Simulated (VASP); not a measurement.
Runs of VASP 6.6.1 on MgO. The structure is that of space group Fm-3m (No. 225), or close to it. The cells are those of the table. 

| task | potentials or basis | cell | k mesh | cutoff (eV) | smearing | second run | gap on the mesh (eV) | pressure (GPa) | relaxed volume (Å³/atom) |
| --- | --- | --- | --- | --- | --- | --- | --- | --- | --- |
| single point | VASP PAW LDA potentials, release 64 (Mg, O) | a = 2.966 Å, angles 60.0°, 2 atoms | 8 × 8 × 8 | 600 | gaussian 0.1 eV | - | 4.78 | -6.0 | - |
| relaxation of cell and atoms | VASP PAW LDA potentials, release 64 (Mg, O) | relaxed from a = 2.966 Å, angles 60.0°, 2 atoms | 10 × 10 × 10 | 600 | gaussian 0.02 eV | - | 5.15 | 0.0 | 8.89 |
| single point | VASP PAW LDA potentials, release 64 (Mg, O) | a = 2.941 Å, angles 60.0°, 2 atoms | 10 × 10 × 10 | 520 | gaussian 0.02 eV | - | 5.04 | (a) | - |
| single point | VASP PAW LDA potentials, release 64 (Mg_sv, O) | a = 2.941 Å, angles 60.0°, 2 atoms | 10 × 10 × 10 | 600 | gaussian 0.02 eV | valence_matched | 5.06 | (b) | - |
| relaxation of cell and atoms | VASP PAW LDA potentials, release 64 (Mg_sv, O) | relaxed from a = 2.966 Å, angles 60.0°, 2 atoms | 10 × 10 × 10 | 600 | gaussian 0.02 eV | valence_matched | (c) | 0.0 | 9.01 |
| single point | VASP PAW LDA potentials, release 64 (Mg, O) | a = 2.941 Å, angles 60.0°, 2 atoms | 10 × 10 × 10 | 600 | tetrahedron | - | 5.04 | -2.0 | - |
| single point | VASP PAW LDA potentials, release 64 (Mg, O) | a = 2.941 Å, angles 60.0°, 2 atoms | 10 × 10 × 10 | 600 | gaussian 0.01 eV | - | 5.04 | -2.0 | - |

Alike in all rows: level LDA; no spin polarisation.

**Question.** Fill in the values left out.

**Answer.** (a) -1.7; (b) 0.4; (c) 5.03.

Caveats: the cutoff is under 1.25 times the usual one of these potentials, so pressure, stress and relaxed cells hold a basis-set (Pulay) error (some runs).

The runs don't all hold the same shells in valence.

A second look at the settings:

A setting needs another look in some of the VASP runs behind these results. With these potentials the plane-wave cutoff is too low for an accurate stress. An incomplete basis shows most in the stress, where it acts as a false pressure (Pulay stress), and so also in a relaxed cell. The usual choice for stresses is about 1.3 times the largest ENMAX.

The runs in the next table were repeated with the change shown and all else as before. No other runs are compared here.

| run | change | quantity | first run | second run |
| --- | --- | --- | --- | --- |
| MgO, LDA, 10×10×10 mesh, Mg_sv, relaxed cell | ENCUT 600 → 650 | relaxed volume per atom (Å³) | 9.01 | 8.99 |
| MgO, LDA, 10×10×10 mesh, Mg_sv, fixed geometry | ENCUT 600 → 650 | gap on the k mesh (eV) | 5.06 | 5.06 |

The values in the table hardly move, which could only be known by checking.

All runs used VASP 6.6.1, the later ones in a build with local bug fixes that don't change this comparison. The second runs took 9.6 s to 17 s each on one core of an Intel Xeon, on a shared host.

The runs were launched with:

```sh
mpirun -np 1 vasp_std > vasp.out
```
